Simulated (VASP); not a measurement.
# WS2 (Tungstenite): how numerical settings change the zone-centre modes, part 2 of 3

How far do the zone-centre frequencies of WS2 (Tungstenite) depend on the numerical settings? The starting structure is a measured crystal structure from the Crystallography Open Database.

VASP 6.6.1.

### Step 2. Reference modes (continued)

Level of this step: LDA; plane waves and PAW (W, S) (VASP).

From OUTCAR (step 2):

```text
ion  position               nearest neighbor table
   1  0.667  0.333  0.750-   4 2.39   6 2.39   4 2.39   6 2.39   4 2.39   6 2.39
   2  0.333  0.667  0.250-   3 2.39   5 2.39   3 2.39   5 2.39   3 2.39   5 2.39
   3  0.667  0.333  0.379-   2 2.39   2 2.39   2 2.39
   4  0.333  0.667  0.879-   1 2.39   1 2.39   1 2.39
   5  0.667  0.333  0.121-   2 2.39   2 2.39   2 2.39
   6  0.333  0.667  0.621-   1 2.39   1 2.39   1 2.39

  LATTYP: Found a hexagonal cell.
 ALAT       =     3.1248429331
 C/A-ratio  =     3.8875247003

 Subroutine GETGRP returns: Found 24 space group operations
 (whereof 12 operations were pure point group operations)

The static configuration has the point symmetry D_3d.
 The point group associated with its full space group is D_6h.

 Found     20 irreducible k-points:

   k-points           NKPTS =     20   k-points in BZ     NKDIM =     20   number of bands    NBANDS=     24

   dimension x,y,z NGX =    24 NGY =   24 NGZ =   84
   dimension x,y,z NGXF=    48 NGYF=   48 NGZF=  168

   ENCUT  =  450.0 eV  33.07 Ry    5.75 a.u.   5.40  5.40 21.01*2*pi/ulx,y,z

   NELECT =      36.0000    total number of electrons

 k-points in reciprocal lattice and weights: Automatic mesh
   0.00000000  0.00000000  0.00000000       0.008
   0.12500000  0.00000000  0.00000000       0.047
   0.25000000  0.00000000  0.00000000       0.047
   0.37500000  0.00000000  0.00000000       0.047
   0.50000000  0.00000000  0.00000000       0.023
   0.12500000  0.12500000  0.00000000       0.047
   0.25000000  0.12500000  0.00000000       0.094
   0.37500000  0.12500000  0.00000000       0.094
   0.25000000  0.25000000  0.00000000       0.047
[...]
0.25000000  0.25000000  0.50000000       0.047
   0.37500000  0.25000000  0.50000000       0.047

 average (electrostatic) potential at core
       1 -39.8356       2 -39.8356       3 -85.8211       4 -85.8211       5 -85.8211
       6 -85.8211

  Total        0.0008462      0.0008462      0.0042007     -0.0000000      0.0000000     -0.0000000
  in kB        0.0131980      0.0131980      0.0655151     -0.0000000      0.0000000     -0.0000000
  external PRESSURE =       0.0306370 kB  Pullay stress =       0.0000000 kB

  energy-cutoff  :      450.00
  volume of cell :      102.73
      direct lattice vectors                 reciprocal lattice vectors
     3.124842933  0.000000000  0.000000000     0.320016084  0.184761373  0.000000000
    -1.562421467  2.706193363  0.000000000     0.000000000  0.369522745  0.000000000
     0.000000000  0.000000000 12.147904087     0.000000000  0.000000000  0.082318727

 POSITION                                       TOTAL-FORCE (eV/Angst)
 -----------------------------------------------------------------------------------
      1.56242      0.90206      9.11093         0.000000      0.000000      0.000000
     -0.00000      1.80413      3.03698         0.000000      0.000000      0.000000
      1.56242      0.90206      4.59975         0.000000     -0.000000     -0.000073
     -0.00000      1.80413     10.67370        -0.000000      0.000000     -0.000073
      1.56242      0.90206      1.47420        -0.000000      0.000000      0.000073
     -0.00000      1.80413      7.54816         0.000000      0.000000      0.000073
 -----------------------------------------------------------------------------------
    total drift:                               -0.000000      0.000000     -0.000000

 MACROSCOPIC STATIC DIELECTRIC TENSOR (including local field effects in DFT)
 ------------------------------------------------------
          13.952890    -0.000000     0.000000
          -0.000000    13.952890    -0.000000
           0.000000     0.000000     6.857873
 ------------------------------------------------------

 PIEZOELECTRIC TENSOR (including local field effects)  for field in x, y, z        (C/m^2)
          XX          YY          ZZ          XY          YZ          ZX
  --------------------------------------------------------------------------------
  x     0.00000     0.00000     0.00000     0.00000     0.00000     0.00000
  y     0.00000     0.00000     0.00000     0.00000     0.00000     0.00000
  z     0.00000     0.00000     0.00000     0.00000     0.00000     0.00000

 BORN EFFECTIVE CHARGES (including local field effects) (in |e|, cummulative output)
 ---------------------------------------------------------------------------------
 ion    1
    1    -0.72881     0.00000     0.00000
    2     0.00000    -0.72881     0.00000
    3     0.00000     0.00000    -0.57165
 ion    2
    1    -0.72881     0.00000     0.00000
    2     0.00000    -0.72881     0.00000
    3     0.00000    -0.00000    -0.57165
 ion    3
    1     0.36440    -0.00000     0.00000
    2    -0.00000     0.36440    -0.00000
    3    -0.00000     0.00000     0.28583
 ion    4
    1     0.36440    -0.00000    -0.00000
    2    -0.00000     0.36440     0.00000
    3     0.00000    -0.00000     0.28583
 ion    5
    1     0.36440    -0.00000    -0.00000
    2    -0.00000     0.36440     0.00000
    3     0.00000    -0.00000     0.28583
 ion    6
    1     0.36440    -0.00000     0.00000
    2    -0.00000     0.36440    -0.00000
    3    -0.00000     0.00000     0.28583

 Eigenvectors and eigenvalues of the dynamical matrix
 ----------------------------------------------------

   1 f  =   13.332276 THz    83.769162 2PiTHz  444.716867 cm-1    55.137839 meV
             X         Y         Z           dx          dy          dz
      1.562421  0.902064  9.110928    -0.000000    0.000000   -0.352875
     -0.000000  1.804129  3.036976    -0.000000   -0.000000    0.352875
      1.562421  0.902064  4.599748     0.000000    0.000000   -0.433289
     -0.000000  1.804129 10.673700     0.000000   -0.000000    0.433289
      1.562421  0.902064  1.474204     0.000000    0.000000   -0.433289
     -0.000000  1.804129  7.548156     0.000000   -0.000000    0.433289

   2 f  =   13.193821 THz    82.899221 2PiTHz  440.098490 cm-1    54.565234 meV
             X         Y         Z           dx          dy          dz
      1.562421  0.902064  9.110928     0.000000    0.000000    0.359567
     -0.000000  1.804129  3.036976    -0.000000   -0.000000    0.359567
      1.562421  0.902064  4.599748     0.000000    0.000000   -0.430529
     -0.000000  1.804129 10.673700    -0.000000   -0.000000   -0.430529
      1.562421  0.902064  1.474204     0.000000    0.000000   -0.430529
     -0.000000  1.804129  7.548156     0.000000    0.000000   -0.430529

   3 f  =   12.811810 THz    80.498976 2PiTHz  427.355979 cm-1    52.985365 meV
             X         Y         Z           dx          dy          dz
      1.562421  0.902064  9.110928     0.000000    0.000000    0.000000
     -0.000000  1.804129  3.036976    -0.000000    0.000000   -0.000000
      1.562421  0.902064  4.599748     0.000000   -0.000000   -0.500000
     -0.000000  1.804129 10.673700    -0.000000   -0.000000   -0.500000
      1.562421  0.902064  1.474204     0.000000   -0.000000    0.500000
     -0.000000  1.804129  7.548156    -0.000000   -0.000000    0.500000

   4 f  =   12.696024 THz    79.771474 2PiTHz  423.493787 cm-1    52.506514 meV
             X         Y         Z           dx          dy          dz
      1.562421  0.902064  9.110928     0.000000    0.000000   -0.000000
     -0.000000  1.804129  3.036976     0.000000   -0.000000   -0.000000
      1.562421  0.902064  4.599748    -0.000000    0.000000    0.500000
     -0.000000  1.804129 10.673700    -0.000000   -0.000000   -0.500000
      1.562421  0.902064  1.474204    -0.000000    0.000000   -0.500000
     -0.000000  1.804129  7.548156    -0.000000   -0.000000    0.500000

   5 f  =   10.800858 THz    67.863789 2PiTHz  360.277827 cm-1    44.668737 meV
             X         Y         Z           dx          dy          dz
      1.562421  0.902064  9.110928    -0.256505    0.252046   -0.000000
     -0.000000  1.804129  3.036976    -0.256505    0.252046   -0.000000
      1.562421  0.902064  4.599748     0.307074   -0.301736    0.000000
     -0.000000  1.804129 10.673700     0.307074   -0.301736    0.000000
      1.562421  0.902064  1.474204     0.307074   -0.301736   -0.000000
     -0.000000  1.804129  7.548156     0.307074   -0.301736   -0.000000

   6 f  =   10.800858 THz    67.863789 2PiTHz  360.277827 cm-1    44.668737 meV
             X         Y         Z           dx          dy          dz
      1.562421  0.902064  9.110928     0.252046    0.256505   -0.000000
     -0.000000  1.804129  3.036976     0.252046    0.256505    0.000000
      1.562421  0.902064  4.599748    -0.301736   -0.307074   -0.000000
     -0.000000  1.804129 10.673700    -0.301736   -0.307074   -0.000000
      1.562421  0.902064  1.474204    -0.301736   -0.307074   -0.000000
     -0.000000  1.804129  7.548156    -0.301736   -0.307074   -0.000000

   7 f  =   10.800164 THz    67.859429 2PiTHz  360.254681 cm-1    44.665868 meV
             X         Y         Z           dx          dy          dz
      1.562421  0.902064  9.110928    -0.254816    0.250386   -0.000000
     -0.000000  1.804129  3.036976     0.254816   -0.250386   -0.000000
      1.562421  0.902064  4.599748    -0.307776    0.302426   -0.000000
     -0.000000  1.804129 10.673700     0.307776   -0.302426    0.000000
      1.562421  0.902064  1.474204    -0.307776    0.302426    0.000000
     -0.000000  1.804129  7.548156     0.307776   -0.302426   -0.000000

   8 f  =   10.800164 THz    67.859429 2PiTHz  360.254681 cm-1    44.665868 meV
             X         Y         Z           dx          dy          dz
      1.562421  0.902064  9.110928    -0.250386   -0.254816    0.000000
     -0.000000  1.804129  3.036976     0.250386    0.254816    0.000000
      1.562421  0.902064  4.599748    -0.302426   -0.307776   -0.000000
     -0.000000  1.804129 10.673700     0.302426    0.307776   -0.000000
      1.562421  0.902064  1.474204    -0.302426   -0.307776   -0.000000
     -0.000000  1.804129  7.548156     0.302426    0.307776    0.000000

   9 f  =    9.065681 THz    56.961353 2PiTHz  302.398564 cm-1    37.492627 meV
             X         Y         Z           dx          dy          dz
      1.562421  0.902064  9.110928    -0.000000    0.000000   -0.000000
     -0.000000  1.804129  3.036976     0.000000   -0.000000    0.000000
      1.562421  0.902064  4.599748    -0.356645    0.350434    0.000000
     -0.000000  1.804129 10.673700    -0.356645    0.350434    0.000000
      1.562421  0.902064  1.474204     0.356645   -0.350434   -0.000000
     -0.000000  1.804129  7.548156     0.356645   -0.350434    0.000000

  10 f  =    9.065681 THz    56.961353 2PiTHz  302.398564 cm-1    37.492627 meV
             X         Y         Z           dx          dy          dz
      1.562421  0.902064  9.110928    -0.000000    0.000000    0.000000
     -0.000000  1.804129  3.036976     0.000000   -0.000000    0.000000
      1.562421  0.902064  4.599748    -0.350434   -0.356645    0.000000
     -0.000000  1.804129 10.673700    -0.350434   -0.356645    0.000000
      1.562421  0.902064  1.474204     0.350434    0.356645    0.000000
     -0.000000  1.804129  7.548156     0.350434    0.356645    0.000000

  11 f  =    8.972609 THz    56.376567 2PiTHz  299.294030 cm-1    37.107714 meV
             X         Y         Z           dx          dy          dz
      1.562421  0.902064  9.110928     0.000000   -0.000000   -0.000000
     -0.000000  1.804129  3.036976    -0.000000    0.000000    0.000000
      1.562421  0.902064  4.599748     0.356641   -0.350439   -0.000000
     -0.000000  1.804129 10.673700    -0.356641    0.350439    0.000000
      1.562421  0.902064  1.474204    -0.356641    0.350439    0.000000
     -0.000000  1.804129  7.548156     0.356641   -0.350439   -0.000000

  12 f  =    8.972609 THz    56.376567 2PiTHz  299.294030 cm-1    37.107714 meV
             X         Y         Z           dx          dy          dz
      1.562421  0.902064  9.110928     0.000000   -0.000000    0.000000
     -0.000000  1.804129  3.036976    -0.000000    0.000000    0.000000
      1.562421  0.902064  4.599748     0.350439    0.356641   -0.000000
     -0.000000  1.804129 10.673700    -0.350439   -0.356641    0.000000
      1.562421  0.902064  1.474204    -0.350439   -0.356641   -0.000000
     -0.000000  1.804129  7.548156     0.350439    0.356641    0.000000

  13 f  =    1.312440 THz     8.246301 2PiTHz   43.778272 cm-1     5.427811 meV
             X         Y         Z           dx          dy          dz
      1.562421  0.902064  9.110928     0.000000    0.000000    0.612764
     -0.000000  1.804129  3.036976     0.000000   -0.000000   -0.612764
      1.562421  0.902064  4.599748     0.000000   -0.000000   -0.249520
     -0.000000  1.804129 10.673700     0.000000    0.000000    0.249520
      1.562421  0.902064  1.474204     0.000000   -0.000000   -0.249520
     -0.000000  1.804129  7.548156     0.000000    0.000000    0.249520
    [... 43 further lines ...]
      1.562421  0.902064  1.474204    -0.000000   -0.000000    0.254253
     -0.000000  1.804129  7.548156    -0.000000   -0.000000    0.254253

 MACROSCOPIC STATIC DIELECTRIC TENSOR IONIC CONTRIBUTION
 ------------------------------------------------------
           0.082447    -0.000000     0.000000
          -0.000000     0.082447     0.000000
           0.000000     0.000000     0.033998
 ------------------------------------------------------

 ELASTIC MODULI CONTR FROM IONIC RELAXATION (kBar)
 Direction    XX          YY          ZZ          XY          YZ          ZX
 --------------------------------------------------------------------------------
 XX        -547.0690   -352.1100  -1146.4168      0.0000     -0.0000     -0.0000
 YY        -352.1100   -547.0690  -1146.4168      0.0000      0.0000      0.0000
 ZZ       -1146.4168  -1146.4168  -2923.2703      0.0000      0.0000     -0.0000
 XY           0.0000      0.0000      0.0000    -97.4795      0.0000     -0.0000
 YZ          -0.0000      0.0000      0.0000      0.0000  -1552.3688      0.0000
 ZX          -0.0000      0.0000     -0.0000     -0.0000      0.0000  -1303.9044
 --------------------------------------------------------------------------------

 PIEZOELECTRIC TENSOR IONIC CONTR  for field in x, y, z        (C/m^2)
          XX          YY          ZZ          XY          YZ          ZX
  --------------------------------------------------------------------------------
  x     0.00000     0.00000     0.00000     0.00000    -0.00000    -0.00000
  y    -0.00000     0.00000    -0.00000    -0.00000     0.00000    -0.00000
  z    -0.00000    -0.00000    -0.00000    -0.00000     0.00000     0.00000
```

Energies printed during the response cycles are not total energies of the cell. The data set W keeps the semicore shell frozen, which is cheaper and a little less accurate.

Reference: the zone-centre modes are B1g (2) 444.7, A2u 440.1, A1g 427.4, B2u 423.5, E1g 302.4, E2u 299.3, B1g (1) 43.8, E2g 28.0 cm⁻¹ (levels within 1 cm⁻¹ of another are left out).

### Step 3. Modes with a 4×4×1 mesh

Against step 2 the input has a 4×4×1 mesh (also changed: KPAR).

Contents of INCAR:

```
SYSTEM = WS2
PREC = Accurate
ENCUT = 450
EDIFF = 1E-08
NELM = 100
ISMEAR = 0
SIGMA = 0.03
LREAL = .FALSE.
ALGO = Normal
GGA = CA
NBANDS = 24
LORBIT = 11
LWAVE = .FALSE.
LCHARG = .FALSE.
KPAR = 2
IBRION = 8
LEPSILON = .TRUE.
ISIF = 2
```

Contents of POSCAR:

```
WS2
1.0
    3.1248429331      0.0000000000      0.0000000000
   -1.5624214666      2.7061933629      0.0000000000
    0.0000000000      0.0000000000     12.1479040869
W S
2 4
Direct
    0.6666666667      0.3333333333      0.7500000000
    0.3333333333      0.6666666667      0.2500000000
    0.6666666667      0.3333333333      0.3786453902
    0.3333333333      0.6666666667      0.8786453902
    0.6666666667      0.3333333333      0.1213546098
    0.3333333333      0.6666666667      0.6213546098
```

Contents of KPOINTS:

```
Automatic mesh
0
Gamma
4 4 1
0 0 0
```

Potentials, in the order of the species: W and S (LDA family, release 64).

Command:

```bash
> mpirun -np 4 vasp_std
```

Output:

```text
[banner, memory and clock lines left out]
running    4 mpi-ranks, on    1 nodes
[...]
LDA part: xc-table for (Slater(with rela. corr.)+CA(PZ))
 , standard interpolation
 POSCAR, INCAR and KPOINTS ok, starting setup
[...]
entering main loop
       N       E                     dE             d eps       ncg     rms          rms(c)
DAV:   1     0.160828929943E+03    0.16083E+03   -0.14873E+04   192   0.118E+03
DAV:   2    -0.427673281140E+02   -0.20360E+03   -0.19427E+03   264   0.254E+02
DAV:   3    -0.551854359252E+02   -0.12418E+02   -0.12309E+02   264   0.606E+01
DAV:   4    -0.554254016120E+02   -0.23997E+00   -0.23917E+00   248   0.945E+00
[...]
DAV:  15    -0.527584051197E+02    0.13480E-07   -0.11197E-07   264   0.165E-03    0.263E-03
DAV:  16    -0.527584051095E+02    0.10245E-07   -0.14096E-08   192   0.645E-04    0.952E-04
DAV:  17    -0.527584051089E+02    0.55934E-09   -0.55130E-09   160   0.407E-04
   1 F= -.52758405E+02 E0= -.52758405E+02  d E =-.128020E-12
[...]
RMM:  20    -0.914330242757E-01   -0.15189E-07    0.75686E-07   946   0.499E-04    0.133E-07
 first order change of Fermi-energy   0.62673E-02
 force on displaced ion       3 direction 1 : -11.111  -0.005   0.002
 Born effective charge ion    3 direction 1 :   0.544   0.001   0.000
 Linear response progress:
  Degree of freedom:   4/  4
       N       E                     dE             d eps       ncg     rms          rms(c)
RMM:   1    -0.156410623225E+00   -0.15641E+00   -0.30018E-03   421   0.194E+00
RMM:   2    -0.148916293818E+00    0.74943E-02   -0.44323E-03   316   0.382E-01    0.363E-01
RMM:   3    -0.148845842143E+00    0.70452E-04   -0.49692E-04   338   0.107E-01    0.256E-01
RMM:   4    -0.149002516739E+00   -0.15667E-03   -0.20435E-04   334   0.621E-02    0.309E-02
[...]
RMM:  18    -0.149010306693E+00    0.24046E-07    0.32646E-06   403   0.552E-04    0.238E-07
RMM:  19    -0.149010298254E+00    0.84396E-08    0.34846E-06   409   0.552E-04    0.231E-07
RMM:  20    -0.149010335873E+00   -0.37620E-07    0.33905E-06   405   0.551E-04    0.241E-07
 first order change of Fermi-energy  -0.87234E+00
 force on displaced ion       3 direction 3 :   0.000   0.000 -19.494
 Born effective charge ion    3 direction 3 :   0.000  -0.000  -0.086
 Born effective charges drift removed
 Linear response finished
```

Run time: 33 s. Hardware: 4 MPI ranks of Intel Xeon 6975P-C (Granite Rapids), shared host; peak memory 0.84 GiB.

OUTCAR, selected parts (step 3):

```text
  Total       -0.2244614     -0.2244614     -0.0226568      0.0000000      0.0000000     -0.0000000
  in kB       -3.5007719     -3.5007719     -0.3533624      0.0000000      0.0000000     -0.0000000
  external PRESSURE =      -2.4516354 kB  Pullay stress =       0.0000000 kB

 POSITION                                       TOTAL-FORCE (eV/Angst)
 -----------------------------------------------------------------------------------
      1.56242      0.90206      9.11093         0.000000     -0.000000     -0.000000
     -0.00000      1.80413      3.03698        -0.000000      0.000000     -0.000000
      1.56242      0.90206      4.59975         0.000000      0.000000     -0.103787
     -0.00000      1.80413     10.67370        -0.000000      0.000000     -0.103787
      1.56242      0.90206      1.47420        -0.000000     -0.000000      0.103787
     -0.00000      1.80413      7.54816        -0.000000     -0.000000      0.103787
 -----------------------------------------------------------------------------------
    total drift:                               -0.000000      0.000000     -0.000000

 MACROSCOPIC STATIC DIELECTRIC TENSOR (including local field effects in DFT)
 ------------------------------------------------------
          11.950110    -0.000000     0.000000
          -0.000000    11.950110     0.000000
           0.000000     0.000000     7.625018
 ------------------------------------------------------

 MACROSCOPIC STATIC DIELECTRIC TENSOR IONIC CONTRIBUTION
 ------------------------------------------------------
           0.110380    -0.000000     0.000000
          -0.000000     0.110380     0.000000
           0.000000     0.000000     0.002913
 ------------------------------------------------------

[... 1 part as in an earlier step ...]

[... 1 further part left out ...]
```

With a 4×4×1 mesh the compared modes are at the top B1g (2) 442.4, A2u 440.4 cm⁻¹, at the bottom B1g (1) 45.4, E2g 27.4 cm⁻¹, with 4 more of the listed ones between; the largest shift among the levels compared is +5.5 cm⁻¹, in A1g, from the reference.

### A fault in the set-up: too coarse a k mesh for the dielectric tensor

The dielectric tensor of the phonon run in step 3 comes from a 4×4×1 mesh. It converges far more slowly with the k mesh than the energy does, because the transitions with the least energy weigh most and often lie in a small part of the zone. VASP doesn't warn of that, so only denser meshes can show it.

The rerun has a denser mesh (without the modes, to save time). It turns LASPH on too, which matters little in the LDA. Changes to INCAR:

```diff
-IBRION = 8
+LASPH = .TRUE.
```

KPOINTS:

```
Automatic mesh
0
Gamma
12 12 3
0 0 0
```

Before and after:

| run | k mesh | ε∞ xx | ε∞ zz | wall time |
| --- | --- | --- | --- | --- |
| first run | 4×4×1 | 11.950 | 7.625 | 33 s |
| the same again | 4×4×1 | 11.950 | 7.625 | 98 s |
| test | 6×6×2 | 14.607 | 6.888 | 64 s |
| test | 8×8×2 | 13.952 | 6.858 | 66 s |
| rerun | 12×12×3 | 13.973 | 6.809 | 92 s |

The last two rows agree within 0.049 in ε∞, so these results are converged in this setting to about that. The first run was on 4 MPI ranks of Intel Xeon 6975P-C (Granite Rapids), shared host. The new runs used another build of VASP 6.6.1, on 16 MPI ranks of AMD EPYC (Zen 3) in a virtual machine, shared host.

The same test was made on these other runs of the study:

| run | quantity | first | rerun | wall time, on various hosts |
| --- | --- | --- | --- | --- |
| LDA phonon run, 8×8×2 mesh, rerun on 16×16×4, with LASPH turned on too | ε∞ zz | 6.858 | 6.807 | 2 min (4 ranks) → 6.2 min (8 ranks) |
|  | Born charge zz of the first W (e) | -0.572 | -0.583 |  |

ε∞ xx goes from 11.950 to 13.973 (+16.9 %) and ε∞ zz goes from 7.625 to 6.809 (-10.7 %). These values supersede the first ones. Other numbers and conclusions that rest on the first run may be off too.

(Continued in part 3 of 3.)

[Lines on the potential files, build, host, timing and source positions are cut from VASP's logs without a mark.]

[Logs are printed without paths, hosts, clocks, repeated set-up lines and the standing remarks that a program may print on its own settings, such as how far it seeks lower states.]

[Hosts, paths, dates, database ids (printed as entryN), source tags and the programs' standing remarks are cut or masked in the printed files.]
